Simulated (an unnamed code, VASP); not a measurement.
**Cross-check of TiO2 (Anatase) between VASP and the unnamed code**

One calculation is typed for both programs; each brings its own data sets. How far apart do they land? The cell is taken from a series of runs on this material, whose earlier steps may have relaxed, scaled, displaced or heated it; both programs get it as it stands.

Program: the unnamed code. Level of theory: plane waves, with VASP 6.6.1 beside it; PBE, DFT+U. Results are calculated unless marked as measured.

## 1. Set-up

Symmetry: I4_1/amd, No. 141, tetragonal system. The conventional cell has a = 3.784 Å, b = 3.784 Å, c = 9.515 Å, α = 90.00°, β = 90.00°, γ = 90.00°. Nearest to Ti lie 6 O at 1.93 to 1.98 Å. O has 3 Ti at 1.93 to 1.98 Å nearest. Farther neighbours and most contacts between anions are not listed.

## 2. VASP: G0W0 gap, PBE, DFT+U

Quasiparticle shifts depend on high empty states and on the cores, so they are the hardest test of two PAW sets.

Lines of VASP's logs that name or quote its potential files are left out.

The run reads the wave functions of an earlier VASP run, which isn't shown here.

Contents of INCAR:

```
SYSTEM = TiO2
PREC = Accurate
ENCUT = 440
ISMEAR = 0
SIGMA = 0.01
LREAL = .FALSE.
GGA = PE
NBANDS = 320
LASPH = .TRUE.
LMAXMIX = 4
ALGO = EVGW0
NELMGW = 1
ENCUTGW = 150
NOMEGA = 64
PRECFOCK = Fast
NBANDSGW = 32
LWAVE = .FALSE.
LCHARG = .FALSE.
```

Contents of POSCAR:

```
TiO2
1.0
   -1.8921000000      1.8921000000      4.7573000000
    1.8921000000     -1.8921000000      4.7573000000
    1.8921000000      1.8921000000     -4.7573000000
Ti O
2 4
Direct
    0.0000000000      0.0000000000      0.0000000000
    0.7500000000      0.2500000000      0.5000000000
    0.2081000000      0.2081000000      0.0000000000
    0.9581000000      0.4581000000      0.5000000000
    0.5419000000      0.0419000000      0.5000000000
    0.7919000000      0.7919000000      0.0000000000
```

Contents of KPOINTS:

```
Automatic mesh
0
Gamma
6 6 6
0 0 0
```

The projector-augmented-wave data sets are Ti_sv_GW and O_GW (PBE family, release 64).

Launch:

```console
$ mpirun -np 16 vasp_std
```

Numbers of over 12 decimals in the logs are rounded to 6 here.

Log:

```text
[banner, memory and clock lines left out]
running   16 mpi-ranks, on    1 nodes
 distrk:  each k-point on   16 cores,    1 groups
 distr:  one band on    1 cores,   16 groups

 POSCAR found type information on POSCAR TiO
 POSCAR found :  2 types and       6 ions
|                                                                             |
|           W    W    AA    RRRRR   N    N  II  N    N   GGGG   !!!           |
|           W    W   A  A   R    R  NN   N  II  NN   N  G    G  !!!           |
|           W    W  A    A  R    R  N N  N  II  N N  N  G       !!!           |
|           W WW W  AAAAAA  RRRRR   N  N N  II  N  N N  G  GGG   !            |
|           WW  WW  A    A  R   R   N   NN  II  N   NN  G    G                |
|           W    W  A    A  R    R  N    N  II  N    N   GGGG   !!!           |
|                                                                             |
|     For optimal performance we recommend to set                             |
|       NCORE = 2 up to number-of-cores-per-socket                            |
|     NCORE specifies how many cores store one orbital (NPAR=cpu/NCORE).      |
|     This setting can greatly improve the performance of VASP for DFT.       |
|     The default, NCORE=1 might be grossly inefficient on modern             |
|     multi-core architectures or massively parallel machines. Do your [...]  |
|     Unfortunately you need to use the default for GW and RPA                |
|     calculations (for HF NCORE is supported but not extensively tested      |
|     yet).                                                                   |
|                                                                             |

|                                                                             |
|           W    W    AA    RRRRR   N    N  II  N    N   GGGG   !!!           |
|           W    W   A  A   R    R  NN   N  II  NN   N  G    G  !!!           |
|           W    W  A    A  R    R  N N  N  II  N N  N  G       !!!           |
|           W WW W  AAAAAA  RRRRR   N  N N  II  N  N N  G  GGG   !            |
|           WW  WW  A    A  R   R   N   NN  II  N   NN  G    G                |
|           W    W  A    A  R    R  N    N  II  N    N   GGGG   !!!           |
|                                                                             |
|     The default for ENCUTGWSOFT is different in this version of VASP.       |
|     please manually set ENCUTGWSOFT =150 in the INCAR file.                 |
|                                                                             |

 LDA part: xc-table for (Slater+PW92), standard interpolation
 found WAVECAR, reading the header
 POSCAR, INCAR and KPOINTS ok, starting setup
 FFT: planning ... GRIDC
 FFT: planning ... GRID_SOFT
 FFT: planning ... GRID
 reading WAVECAR
 the WAVECAR file was read successfully
 initial charge from wavefunction

 The Fermi energy was updated, please check that it is located mid-gap
 values below the HOMO (VB) or above the LUMO (CB) will cause erroneous energies
 E-fermi :   5.0370

 calculate exact exchange contribution
 the WAVEDER file was read successfully
energies w=
    0.000    0.000    1.240    0.000    2.477    0.000    3.709    0.000
    4.932    0.000    6.145    0.000    7.346    0.000    8.534    0.000
    9.706    0.000   10.863    0.000   12.004    0.000   13.129    0.000
   14.239    0.000   15.334    0.000   16.415    0.000   17.483    0.000
   18.541    0.000   19.589    0.000   20.629    0.000   21.662    0.000
   22.692    0.000   23.720    0.000   24.748    0.000   25.779    0.000
   26.816    0.000   27.860    0.000   28.915    0.000   29.983    0.000
   31.069    0.000   32.175    0.000   33.305    0.000   34.464    0.000
   35.655    0.000   36.884    0.000   38.157    0.000   39.479    0.000
   40.857    0.000   42.299    0.000   43.816    0.000   45.415    0.000
   47.111    0.000   48.915    0.000   50.845    0.000   52.920    0.000
   55.161    0.000   57.597    0.000   60.259    0.000   63.188    0.000
   66.433    0.000   70.053    0.000   74.127    0.000   78.751    0.000
   84.052    0.000   90.199    0.000   97.417    0.000  106.016    0.000
  116.440    0.000  129.335    0.000  145.691    0.000  167.101    0.000
  196.302    0.000  238.425    0.000  304.354    0.000  421.922    0.000
 responsefunction array rank=     304
 LDA part: xc-table for (Slater+PW92), standard interpolation

 allocating   4 responsefunctions rank=   304
 shmem allocating  64 responsefunctions rank=   304
 response function shared by NCSHMEM nodes    1
 Doing            4  frequencies on each core in blocks of           64
NQ=   1    0.0000    0.0000    0.0000,
|.........|.........|.........|.........|.........|.........|.........|.........
 performed       3683000 updates of chi_q(r,r)
 total number of BLAS operations       2529.68 Gflops
NQ=   2    0.1667   -0.0000    0.0000,
|.........|.........|.........|.........|.........|.........|.........|.........
 performed       9864000 updates of chi_q(r,r)
 total number of BLAS operations       6746.42 Gflops
NQ=   3    0.3333    0.0000    0.0000,
|.........|.........|.........|.........|.........|.........|.........|.........
 performed      16045000 updates of chi_q(r,r)
 total number of BLAS operations      10596.05 Gflops
NQ=   4    0.5000    0.0000    0.0000,
|.........|.........|.........|.........|.........|.........|.........|.........
 performed      21325000 updates of chi_q(r,r)
 total number of BLAS operations      14051.62 Gflops
NQ=   5    0.1667    0.1667    0.0000,
|.........|.........|.........|.........|.........|.........|.........|.........
 performed      27998000 updates of chi_q(r,r)
 total number of BLAS operations      18207.34 Gflops
NQ=   6    0.3333    0.1667   -0.0000,
|.........|.........|.........|.........|.........|.........|.........|.........
 performed      35490000 updates of chi_q(r,r)
 total number of BLAS operations      22940.33 Gflops
NQ=   7    0.5000    0.1667    0.0000,
|.........|.........|.........|.........|.........|.........|.........|.........
 performed      42982000 updates of chi_q(r,r)
 total number of BLAS operations      27774.92 Gflops
NQ=   8   -0.3333    0.1667   -0.0000,
|.........|.........|.........|.........|.........|.........|.........|.........
 performed      50474000 updates of chi_q(r,r)
 total number of BLAS operations      32643.62 Gflops
NQ=   9   -0.1667    0.1667    0.0000,
|.........|.........|.........|.........|.........|.........|.........|.........
 performed      55734000 updates of chi_q(r,r)
 total number of BLAS operations      36207.19 Gflops
NQ=  10    0.3333    0.3333    0.0000,
|.........|.........|.........|.........|.........|.........|.........|.........
 performed      62407000 updates of chi_q(r,r)
 total number of BLAS operations      40543.57 Gflops
NQ=  11    0.5000    0.3333   -0.0000,
|.........|.........|.........|.........|.........|.........|.........|.........
 performed      69899000 updates of chi_q(r,r)
 total number of BLAS operations      45549.89 Gflops
NQ=  12   -0.3333    0.3333    0.0000,
|.........|.........|.........|.........|.........|.........|.........|.........
 performed      75159000 updates of chi_q(r,r)
 total number of BLAS operations      49187.32 Gflops
NQ=  13    0.5000    0.5000    0.0000,
|.........|.........|.........|.........|.........|.........|.........|.........
 performed      79415000 updates of chi_q(r,r)
 total number of BLAS operations      52051.27 Gflops
NQ=  14    0.1667    0.1667    0.1667,
|.........|.........|.........|.........|.........|.........|.........|.........
 performed      86088000 updates of chi_q(r,r)
 total number of BLAS operations      56448.72 Gflops
NQ=  15    0.3333    0.1667    0.1667,
|.........|.........|.........|.........|.........|.........|.........|.........
 performed      92761000 updates of chi_q(r,r)
 total number of BLAS operations      60754.73 Gflops
NQ=  16   -0.1667    0.1667    0.1667,
|.........|.........|.........|.........|.........|.........|.........|.........
 performed      98000000 updates of chi_q(r,r)
 total number of BLAS operations      64183.49 Gflops
NQ=  17    0.3333    0.3333    0.1667,
|.........|.........|.........|.........|.........|.........|.........|.........
 performed     102994000 updates of chi_q(r,r)
 total number of BLAS operations      67405.89 Gflops
NQ=  18   -0.3333    0.3333    0.1667,
|.........|.........|.........|.........|.........|.........|.........|.........
 performed     109175000 updates of chi_q(r,r)
 total number of BLAS operations      71479.46 Gflops
NQ=  19   -0.1667    0.3333    0.1667,
|.........|.........|.........|.........|.........|.........|.........|.........
 performed     115315000 updates of chi_q(r,r)
 total number of BLAS operations      75414.02 Gflops
NQ=  20    0.5000    0.5000    0.1667,
|.........|.........|.........|.........|.........|.........|.........|.........
 performed     120575000 updates of chi_q(r,r)
 total number of BLAS operations      78713.28 Gflops
NQ=  21   -0.3333    0.5000    0.1667,
|.........|.........|.........|.........|.........|.........|.........|.........
 performed     128067000 updates of chi_q(r,r)
 total number of BLAS operations      83581.97 Gflops
NQ=  22   -0.1667    0.5000    0.1667,
|.........|.........|.........|.........|.........|.........|.........|.........
 performed     134207000 updates of chi_q(r,r)
 total number of BLAS operations      87544.39 Gflops
NQ=  23   -0.3333   -0.3333    0.1667,
|.........|.........|.........|.........|.........|.........|.........|.........
 performed     140880000 updates of chi_q(r,r)
 total number of BLAS operations      91789.96 Gflops
NQ=  24   -0.1667   -0.3333    0.1667,
|.........|.........|.........|.........|.........|.........|.........|.........
 performed     147020000 updates of chi_q(r,r)
 total number of BLAS operations      95808.39 Gflops
NQ=  25   -0.1667   -0.1667    0.1667,
|.........|.........|.........|.........|.........|.........|.........|.........
 performed     151276000 updates of chi_q(r,r)
 total number of BLAS operations      98652.63 Gflops
NQ=  26   -0.3333    0.3333    0.3333,
|.........|.........|.........|.........|.........|.........|.........|.........
 performed     156515000 updates of chi_q(r,r)
 total number of BLAS operations     101892.25 Gflops
NQ=  27    0.5000    0.5000    0.3333,
|.........|.........|.........|.........|.........|.........|.........|.........
 performed     161775000 updates of chi_q(r,r)
 total number of BLAS operations     105238.81 Gflops
NQ=  28   -0.3333    0.5000    0.3333,
|.........|.........|.........|.........|.........|.........|.........|.........
 performed     167915000 updates of chi_q(r,r)
 total number of BLAS operations     108981.14 Gflops
NQ=  29   -0.3333   -0.3333    0.3333,
|.........|.........|.........|.........|.........|.........|.........|.........
 performed     172171000 updates of chi_q(r,r)
 total number of BLAS operations     111689.26 Gflops
NQ=  30    0.5000    0.5000    0.5000,
|.........|.........|.........|.........|.........|.........|.........|.........
 performed     175854000 updates of chi_q(r,r)
 total number of BLAS operations     114032.56 Gflops
 resolving degeneracies of screened two electron integrals

 calculate QP shifts <psi_nk| G(iteration)W_0 |psi_nk>: iteration 1
 entering main loop
```

From OUTCAR (step 2):

```text
ion  position               nearest neighbor table
   1  0.000  0.000  0.000-   5 1.93   4 1.93   5 1.93   4 1.93   3 1.98   6 1.98
   2  0.750  0.250  0.500-   6 1.93   3 1.93   6 1.93   3 1.93   4 1.98   5 1.98
   3  0.208  0.208  0.000-   2 1.93   2 1.93   1 1.98
   4  0.958  0.458  0.500-   1 1.93   1 1.93   2 1.98
   5  0.542  0.042  0.500-   1 1.93   1 1.93   2 1.98
   6  0.792  0.792  0.000-   2 1.93   2 1.93   1 1.98

  LATTYP: Found a body centered tetragonal cell.
 ALAT       =     3.7842000000
 C/A-ratio  =     2.5142962846

 Subroutine GETGRP returns: Found 16 space group operations
 (whereof  8 operations were pure point group operations)

The static configuration has the point symmetry D_2d.
 The point group associated with its full space group is D_4h.

 Found     30 irreducible k-points:

   k-points           NKPTS =     30   k-points in BZ     NKDIM =    216   number of bands    NBANDS=    320

   dimension x,y,z NGX =    40 NGY =   40 NGZ =   40
   dimension x,y,z NGXF=    80 NGYF=   80 NGZF=   80

   ENCUT  =  440.0 eV  32.34 Ry    5.69 a.u.   9.34  9.34  9.34*2*pi/ulx,y,z

   NELECT =      48.0000    total number of electrons

  energy-cutoff  :      440.00
  volume of cell :       68.13
      direct lattice vectors                 reciprocal lattice vectors
    -1.892100000  1.892100000  4.757300000     0.000000000  0.264256646  0.105101633
     1.892100000 -1.892100000  4.757300000     0.264256646  0.000000000  0.105101633
     1.892100000  1.892100000 -4.757300000     0.264256646  0.264256646  0.000000000

 k-points in reciprocal lattice and weights: Automatic mesh
   0.00000000  0.00000000  0.00000000       0.005
   0.16666667 -0.00000000  0.00000000       0.037
   0.33333333  0.00000000  0.00000000       0.037
   0.50000000  0.00000000  0.00000000       0.019
   0.16666667  0.16666667  0.00000000       0.037
   0.33333333  0.16666667 -0.00000000       0.074
   0.50000000  0.16666667  0.00000000       0.074
  -0.33333333  0.16666667 -0.00000000       0.074
  -0.16666667  0.16666667  0.00000000       0.019
[...]
-0.33333333 -0.33333333  0.33333333       0.009
   0.50000000  0.50000000  0.50000000       0.005

 E-fermi :   5.0370

 QP shifts <psi_nk| G(iteration)W_0 |psi_nk>: iteration 1
 for sc-GW calculations column KS-energies equals QP-energies in previous step
 and V_xc(KS)=  KS-energies - (<T + V_ion + V_H > + <T+V_H+V_ion>^1  + <V_x>^1)
 k-point   1 :       0.0000    0.0000    0.0000
  band No.  KS-energies  QP-energies   sigma(KS)   V_xc(KS)     V^pw_x(r,r')   Z            occupation Imag(sigma)
    ...
     21       2.9087       2.3601     -21.1128     -20.3646     -25.1025       0.7331       2.0000       0.2531
     22       2.9087       2.3601     -21.1128     -20.3646     -25.1025       0.7331       2.0000       0.2531
     23       3.1908       2.6667     -20.0103     -19.2791     -24.5200       0.7168       2.0000       0.3035
     24       3.1908       2.6667     -20.0103     -19.2791     -24.5200       0.7168       2.0000       0.3035
     25       6.4415       6.6077     -16.7368     -16.9618     -10.5922       0.7384       0.0000      -0.2826
     26       7.2535       7.4890     -17.6837     -18.0102     -10.8138       0.7214       0.0000      -0.3489
     27       8.2304       8.6200     -18.2345     -18.7864     -11.5178       0.7060       0.0000      -0.3897
     28       8.2304       8.6200     -18.2345     -18.7864     -11.5178       0.7060       0.0000      -0.3897
    ...

 k-point   2 :       0.1667   -0.0000    0.0000
  band No.  KS-energies  QP-energies   sigma(KS)   V_xc(KS)     V^pw_x(r,r')   Z            occupation Imag(sigma)
    ...
     21       2.6962       2.0984     -19.9777     -19.1477     -24.1585       0.7203       2.0000       0.2980
     22       2.8703       2.3160     -20.3563     -19.5899     -24.7025       0.7233       2.0000       0.2913
     23       2.9413       2.3897     -20.6620     -19.9046     -24.7545       0.7283       2.0000       0.2689
     24       3.1800       2.6499     -20.2262     -19.4921     -24.6581       0.7223       2.0000       0.2914
     25       6.9540       7.2121     -17.3912     -17.7446     -11.4131       0.7304       0.0000      -0.2954
     26       7.3490       7.5927     -17.6680     -18.0082     -10.7994       0.7161       0.0000      -0.3523
     27       7.6977       8.1110     -18.1772     -18.7514     -11.6205       0.7196       0.0000      -0.3386
     28       7.9946       8.3916     -18.3604     -18.9204     -11.6149       0.7089       0.0000      -0.3687
    ...

 k-point   3 :       0.3333    0.0000    0.0000
  band No.  KS-energies  QP-energies   sigma(KS)   V_xc(KS)     V^pw_x(r,r')   Z            occupation Imag(sigma)
    ...
     21       2.0934       1.3942     -18.9874     -18.0069     -23.1979       0.7131       2.0000       0.3470
     22       2.7933       2.2021     -19.5052     -18.6767     -24.0819       0.7136       2.0000       0.3275
     23       2.7987       2.2538     -21.1803     -20.4373     -25.3620       0.7334       2.0000       0.2600
     24       3.0362       2.4965     -20.5112     -19.7702     -24.8570       0.7284       2.0000       0.2806
     25       7.4404       7.7003     -17.5780     -17.9402     -10.8373       0.7176       0.0000      -0.3491
     26       7.6572       8.0663     -18.1877     -18.7565     -11.6512       0.7193       0.0000      -0.3380
     27       7.8358       8.1744     -18.1747     -18.6513     -11.6323       0.7104       0.0000      -0.3657
     28       7.9479       8.3187     -18.3253     -18.8475     -11.4714       0.7101       0.0000      -0.3733
    ...

 k-point   4 :       0.5000    0.0000    0.0000
  band No.  KS-energies  QP-energies   sigma(KS)   V_xc(KS)     V^pw_x(r,r')   Z            occupation Imag(sigma)
    ...
     21       1.7857       1.0518     -18.7885     -17.7536     -23.1445       0.7092       2.0000       0.3767
     22       2.7087       2.0930     -19.2359     -18.3713     -23.8514       0.7121       2.0000       0.3385
     23       2.7471       2.2067     -21.2678     -20.5303     -25.5316       0.7328       2.0000       0.2613
     24       2.9764       2.4428     -20.5148     -19.7791     -24.9314       0.7254       2.0000       0.2858
     25       7.5892       7.8505     -17.6435     -18.0096     -10.7616       0.7139       0.0000      -0.3618
     26       7.8260       8.2081     -18.0337     -18.5674     -11.4460       0.7159       0.0000      -0.3561
     27       7.8260       8.2081     -18.0337     -18.5674     -11.4460       0.7159       0.0000      -0.3561
     28       8.0250       8.3849     -18.5315     -19.0433     -11.5077       0.7032       0.0000      -0.3879
    ...

[... 4 further parts left out ...]
```

This run has no spin polarisation, so a moment on Ti, if there is one, isn't seen.

## Rerun on a finer frequency grid

VASP gave no warning about it, but the frequency grid of VASP's run of step 2 is coarse. The input set NOMEGA = 64 and nothing else about the grid, which reaches 422 eV with a spacing of 1.16 eV near 10 eV. A coarse grid also brings a wide broadening, because the default CSHIFT goes as OMEGAMAX/NOMEGA, and that shifts the quasiparticle levels.

The rerun takes more frequencies, sets the end of the grid's dense part (OMEGAMAX), and fixes CSHIFT so that grid and broadening can be tested one at a time. After a fresh ground state and empty bands, the GW step runs with these changes:

```diff
-NOMEGA = 64
+NOMEGA = 384
+MAXMEM = 1400
+OMEGAMAX = 30
+CSHIFT = 0.2
```

MAXMEM only caps each rank's memory. All runs of the test:

| run | NOMEGA | OMEGAMAX (eV) | CSHIFT (eV) | spacing near 10 eV (eV) | gap (eV) |
| --- | --- | --- | --- | --- | --- |
| first run | 64 | default | default | 1.16 | 3.468 |
| the same again | 64 | default | default | 1.16 | 3.468 |
| test | 192 | 30 | 0.4 | 0.31 | 3.387 |
| test | 192 | 30 | 0.2 | 0.31 | 3.359 |
| rerun | 384 | 30 | 0.2 | 0.15 | 3.361 |

Doubling the grid from 192 to 384 points moves the gap by 2 meV. Halving the broadening from 0.4 to 0.2 eV moves it by 28 meV. The rerun is thus converged in the frequency integration to about 0.03 eV. The first run was on 16 MPI ranks of Intel Xeon Platinum 8488C (Sapphire Rapids), shared host. The new runs used another build of VASP 6.6.1, on 32 MPI ranks of AMD EPYC (Zen 4) in a virtual machine, shared host.

The quasiparticle gap on this mesh is 3.36 eV, not 3.47 eV: the first grid put it 0.11 eV (3 %) too high. The smallest direct gap goes from 3.82 to 3.72 eV. Anything else that rests on VASP's first quasiparticle levels still carries the first grid's error. Convergence in the bands, the response cutoff and the k mesh is a separate matter, which this test doesn't settle.

(Continued in part 2 of 2.)

[Lines on the potential files, build, host, timing and source positions are cut from VASP's logs without a mark.]

[Logs are printed without paths, hosts, clocks, repeated set-up lines and the standing remarks that a program may print on its own settings, such as how far it seeks lower states.]

[Hosts, paths, dates, database ids (printed as entryN), source tags and the programs' standing remarks are cut or masked in the printed files.]

[VASP runs that did not converge can be left out without a line of their own.]
